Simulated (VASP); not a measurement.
# AlInAs2 (P-4m2) in VASP: G0W0 quasiparticle levels with LDA

Aim: the G0W0 quasiparticle levels of AlInAs2 with LDA.

Program: VASP 6.6.1. These are calculated values, not measurements. Logs are shortened: lines on timing, memory, paths and dates and some standing lists are left out, and cuts for length are marked.

**1. The cell of the first run**

Symmetry: P-4m2, No. 115, tetragonal system. Conventional cell: a = 4.161 Å, b = 4.161 Å, c = 5.889 Å, α = 90.00°, β = 90.00°, γ = 90.00°. Within 3.3 Å of Al (site symmetry -4m2) lie 4 As at 2.48 Å. Within 3.3 Å of As (site symmetry 2mm) lie 2 Al at 2.48 Å and 2 In at 2.62 Å. Within 3.5 Å of In (site symmetry -4m2) lie 4 As at 2.62 Å.

**2. G0W0 quasiparticle levels, LDA**

POSCAR reads:

```
AlInAs2
1.0
    4.1607941859      0.0000000000      0.0000000000
    0.0000000000      4.1607941859      0.0000000000
    0.0000000000      0.0000000000      5.8893366300
Al As In
1 2 1
Direct
    0.0000000000      0.0000000000      0.0000000000
    0.0000000000      0.5000000000      0.2285316911
    0.5000000000      0.0000000000      0.7714683089
    0.5000000000      0.5000000000      0.5000000000
```

INCAR.step1 reads:

```
  PREC = Accurate
  ENCUT = 500
  EDIFF = 1E-8
  ISMEAR = 0
  SIGMA = 0.01
  LREAL = F
  LASPH = T
  NELM = 80
  ALGO = Normal
  LWAVE = T
  LCHARG = F
  GGA = CA
```

INCAR.step2 reads:

```
  PREC = Accurate
  ENCUT = 500
  EDIFF = 1E-8
  ISMEAR = 0
  SIGMA = 0.01
  LREAL = F
  LASPH = T
  NELM = 1
  ALGO = Exact
  LWAVE = T
  LCHARG = F
  GGA = CA
  NBANDS = 148
  LOPTICS = T
  ISTART = 1
```

INCAR.step3 reads:

```
  PREC = Accurate
  ENCUT = 500
  EDIFF = 1E-8
  ISMEAR = 0
  SIGMA = 0.01
  LREAL = F
  LASPH = T
  ALGO = EVGW0
  LWAVE = F
  LCHARG = F
  GGA = CA
  NELMGW = 1
  NBANDS = 148
  ENCUTGW = 100.0
  NOMEGA = 48
  PRECFOCK = Fast
  ISTART = 1
  NBANDSGW = 21
```

KPOINTS reads:

```
regular mesh
0
Gamma
  2 2 2
```

Potentials or basis: VASP PAW LDA potentials, release 64 (Al_GW, As_GW, In_d_GW).

Run with:

```bash
$ cat potpaw_LDA.64/Al_GW/POTCAR potpaw_LDA.64/As_GW/POTCAR potpaw_LDA.64/In_d_GW/POTCAR > POTCAR
$ cp INCAR.step1 INCAR
$ mpirun -np 1 vasp_std > vasp.out
$ cp INCAR.step2 INCAR
$ mpirun -np 1 vasp_std > vasp.out
$ cp INCAR.step3 INCAR
$ mpirun -np 1 vasp_std > vasp.out
```

OUTCAR:

```text
PREC = Accurate
   ENCUT = 500
   EDIFF = 1E-8
   ISMEAR = 0
   LREAL = F
   LASPH = T
   GGA = CA
   NELMGW = 1
   ENCUTGW = 100.0
   PRECFOCK = Fast
   ISTART = 1

 ion  position               nearest neighbor table
   1  0.000  0.000  0.000-   2 2.48   3 2.48   2 2.48   3 2.48
   2  0.000  0.500  0.229-   1 2.48   1 2.48   4 2.62   4 2.62
   3  0.500  0.000  0.771-   1 2.48   1 2.48   4 2.62   4 2.62
   4  0.500  0.500  0.500-   2 2.62   3 2.62   3 2.62   2 2.62

  LATTYP: Found a simple tetragonal cell.
 ALAT       =     4.1607941859
 C/A-ratio  =     1.4154356997

  Lattice vectors:

 A1 = (   4.1607941859,   0.0000000000,   0.0000000000)
 A2 = (   0.0000000000,   4.1607941859,   0.0000000000)
 A3 = (   0.0000000000,   0.0000000000,   5.8893366300)

Analysis of symmetry for initial positions (statically):
=====================================================================
 Subroutine PRICEL returns:
 Original cell was already a primitive cell.

 Routine SETGRP: Setting up the symmetry group for a
 simple tetragonal supercell.

 Subroutine GETGRP returns: Found  8 space group operations
 (whereof  8 operations were pure point group operations)
 out of a pool of 16 trial point group operations.

The static configuration has the point symmetry D_2d.

Analysis of symmetry for dynamics (positions and initial velocities):
=====================================================================
 Subroutine PRICEL returns:
 Original cell was already a primitive cell.

 Routine SETGRP: Setting up the symmetry group for a
 simple tetragonal supercell.

 Subroutine GETGRP returns: Found  8 space group operations
 (whereof  8 operations were pure point group operations)
 out of a pool of 16 trial point group operations.

The dynamic configuration has the point symmetry D_2d.

 Subroutine INISYM returns: Found  8 space group operations
 (whereof  8 operations are pure point group operations),
 and found     1 'primitive' translations

----------------------------------------------------------------------------------------

                                     Primitive cell

  volume of cell :     101.9574

[... 35 lines left out ...]

  Length of vectors
     0.120169366  0.120169366  0.084899205

  Shift w.r.t. Gamma in fractional coordinates (k-lattice)
     0.000000000  0.000000000  0.000000000

 Subroutine IBZKPT returns following result:
 ===========================================

 Found      6 irreducible k-points:

 Following reciprocal coordinates:
            Coordinates               Weight
  0.000000  0.000000  0.000000      1.000000
  0.500000  0.000000  0.000000      2.000000
  0.500000  0.500000  0.000000      1.000000
  0.000000  0.000000  0.500000      1.000000
  0.500000  0.000000  0.500000      2.000000
  0.500000  0.500000  0.500000      1.000000
   k-points           NKPTS =      6   k-points in BZ     NKDIM =      8   number of bands    NBANDS=    148
   number of dos      NEDOS =    301   number of ions     NIONS =      4
   total plane-waves  NPLWV =  43200
   dimension x,y,z NGX =    30 NGY =   30 NGZ =   48
   dimension x,y,z NGXF=    60 NGYF=   60 NGZF=   96
   ions per type =               1   2   1
   NGX,Y,Z   is equivalent  to a cutoff of  11.99, 11.99, 13.55 a.u.
   NGXF,Y,Z  is equivalent  to a cutoff of  23.97, 23.97, 27.10 a.u.
 SYSTEM =  unknown system
   PREC   = accura    normal or accurate (medium, high low for compatibility)
   ISTART =      1    job   : 0-new  1-cont  2-samecut
   ICHARG =      0    charge: 1-file 2-atom 10-const
   ISPIN  =      1    spin polarized calculation?
   LNONCOLLINEAR =      F non collinear calculations
   LSORBIT =      F    spin-orbit coupling
   LASPH  =      T    aspherical Exc in radial PAW
   ENCUT  =  500.0 eV  36.75 Ry    6.06 a.u.   7.59  7.59 10.74*2*pi/ulx,y,z
   NELM   =     60;   NELMIN=  2; NELMDL=  0     # of ELM steps
   EDIFF  = 0.1E-07   stopping-criterion for ELM
   LREAL  =      F    real-space projection
   EDIFFG = 0.1E-06   stopping-criterion for IOM
   NSW    =      0    number of steps for IOM
   IBRION =     -1    ionic relax: 0-MD 1-quasi-New 2-CG
   NFREE  =      0    steps in history (QN), initial steepest desc. (CG)
   ISIF   =      0    stress and relaxation
   ISYM   =      3    0-nonsym 1-usesym 2-fastsym
   POTIM  = 0.5000    time-step for ionic-motion
   TEBEG  =    0.0;   TEEND  =   0.0 temperature during run
   PSTRESS=    0.0 pullay stress
   NELECT =      26.0000    total number of electrons
   NUPDOWN=      -1.0000    fix difference up-down
   EMIN   =  10.00;   EMAX   =-10.00  energy-range for DOS
   EFERMI =   0.00;   METHOD = LEGACY
   ISMEAR =     0;   SIGMA  =   0.01  broadening in eV -4-tet -1-fermi 0-gaus
   EFERMI_NEDOS =   21; number of points for ismear=-14 and -15
   IALGO  =     38    algorithm
   IMIX   =      4    mixing-type and parameters
     AMIX     =   0.40;   BMIX     =  1.00
     AMIX_MAG =   1.60;   BMIX_MAG =  1.00
  volume/ion in A,a.u.               =      25.49       172.01
  Fermi-wavevector in a.u.,A,eV,Ry     =   1.038149  1.961817 14.663723  1.077753
  Thomas-Fermi vector in A             =   2.172620
   LORBIT       =      0    0 simple, 1 ext, 2 COOP (PROOUT), +10 PAW based schemes
   GGA     = CA    functional components
   LHFCALC =     T    Hartree Fock is set to
   PRECFOCK=fast      Normal, Fast or Accurate (Low or Medium for compatibility)
   ENCUT4O =  -1.0   cutoff for four orbital integrals eV
   NKREDX  =     1    reduce k-point grid by
   NKREDY  =     1    reduce k-point grid by
   NKREDZ  =     1    reduce k-point grid by
   AEXX    =    1.0000 exact exchange contribution
   HFSCREEN=    0.0000 screening length (either q_TF or 0.3 A-1)
   HFSCREENC=   0.0000 screening length for correlation (either q_TF or 0.3 A-1)
   ENCUTFOCK=  -1.0 apply spherical cutoff to Coloumb kernel
   IVDW    =     0    specifies the selected vdW correction
   LEPSILON=     F    determine dielectric tensor
   LRPA    =     F    only Hartree local field effects (RPA)
   LRPAFORCE           =     F    calculate RPA forces
   ENCUTGW             = 100.0    cutoff for response function in eV
   ENCUTGWSOFT         =  80.0    soft cutoff for Coulomb kernel in GW response function in eV
   ENCUTLF             =  -1.0    cutoff for local field effects
   NELMGW              =     1    number of iterations in solving QP/BSE equation
   NELMHF              =     1    number of iterations in the inner HF iteration
   NKREDLFX            =     1    NKREDLFY  =   1   NKREDLFZ  =   1
 non-spin polarized calculation
 Gauss-broadening in eV      SIGMA  =   0.01
  energy-cutoff  :      500.00
  volume of cell :      101.96
 maximum number of plane-waves:      2616
  NGX = 18; NGY = 18; NGZ = 28
   NGX = 15   NGY = 15   NGZ = 21
 maximum number of plane-waves:       250
 NGX is ok and might be reduce to    14

 QP shifts <psi_nk| G(iteration)W_0 |psi_nk>: iteration 1
 for sc-GW calculations column KS-energies equals QP-energies in previous step
 and V_xc(KS)=  KS-energies - (<T + V_ion + V_H > + <T+V_H+V_ion>^1  + <V_x>^1)

 k-point   1 :       0.0000    0.0000    0.0000
  band No.  KS-energies  QP-energies   sigma(KS)   V_xc(KS)     V^pw_x(r,r')   Z            occupation Imag(sigma)

      1     -11.0706     -12.6255     -18.7068     -16.4600     -25.1322       0.6921       2.0000       0.7590
      2     -10.9463     -12.5797     -19.0047     -16.6647     -25.3767       0.6981       2.0000       0.7555
      3     -10.9463     -12.5797     -19.0047     -16.6647     -25.3767       0.6981       2.0000       0.7555
      4     -10.8959     -12.5247     -18.9790     -16.6334     -25.2610       0.6944       2.0000       0.7022
      5     -10.8459     -12.4952     -19.0624     -16.6983     -25.3698       0.6976       2.0000       0.7040
      6      -8.4425      -8.4991     -11.3510     -11.2630     -17.7331       0.6434       2.0000       1.0501
[... 138 lines left out ...]
     20       9.1415       9.3903      -8.9684      -9.2890      -4.2480       0.7760       0.0000      -0.1782
     21       9.3012       9.4363      -8.1938      -8.3695      -3.5989       0.7688       0.0000      -0.1666
```

Wall time 2.8 min (1 thread of Intel Xeon 6975P-C (Granite Rapids), shared host); peak memory 1.2 GiB.

What came out:

```yaml
Quasiparticle_gap: 1.21 eV
Least_direct_quasiparticle_gap: 1.21 eV
Band_gap_of_the_starting_levels_on_the_mesh: 0.42 eV
Least_direct_gap_of_the_starting_levels_on_the_mesh: 0.42 eV
```

Caveat: the k points lie up to 0.76 Å⁻¹ apart; screening cutoff and mesh are small and nothing is extrapolated, so the quasiparticle values aren't converged; spin-orbit coupling is left out, which moves the levels of the heavy elements.

A second look at the settings:

The output of the VASP run above holds a warning:

```
Automatic setting of frequency mesh for GW failed. Frequency mesh
properly not suitable for determining QP energies. Consider
increasing number of kpoints.
```

The frequency grid, with NOMEGA = 48 and OMEGAMAX left to VASP, is too coarse for a Kohn–Sham gap of 0.42 eV. The warning speaks of k-points, but it appears when OMEGAMAX/NOMEGA is more than about half the Kohn–Sham gap, and a denser frequency grid ends it on the same k mesh.

The run was repeated with these lines in the INCAR, all else as before:

```
NOMEGA = 160
OMEGAMAX = 30
```

The warning no longer appears. A third run, with NOMEGA = 256, tests whether that is enough.

|  | first run | second run | third run |
| --- | --- | --- | --- |
| quasiparticle gap (eV) | 1.21 | 1.18 | 1.17 |

Here the coarse grid did little harm: the three gaps lie within 0.04 eV. That could only be known by checking. The k mesh, the bands and the response cutoff are unchanged, so this says nothing about their convergence.

All runs used VASP 6.6.1, the later ones in a build with local bug fixes that don't change this comparison. The second took 221 s on one core of an Intel Xeon 6975P-C, on a shared host.
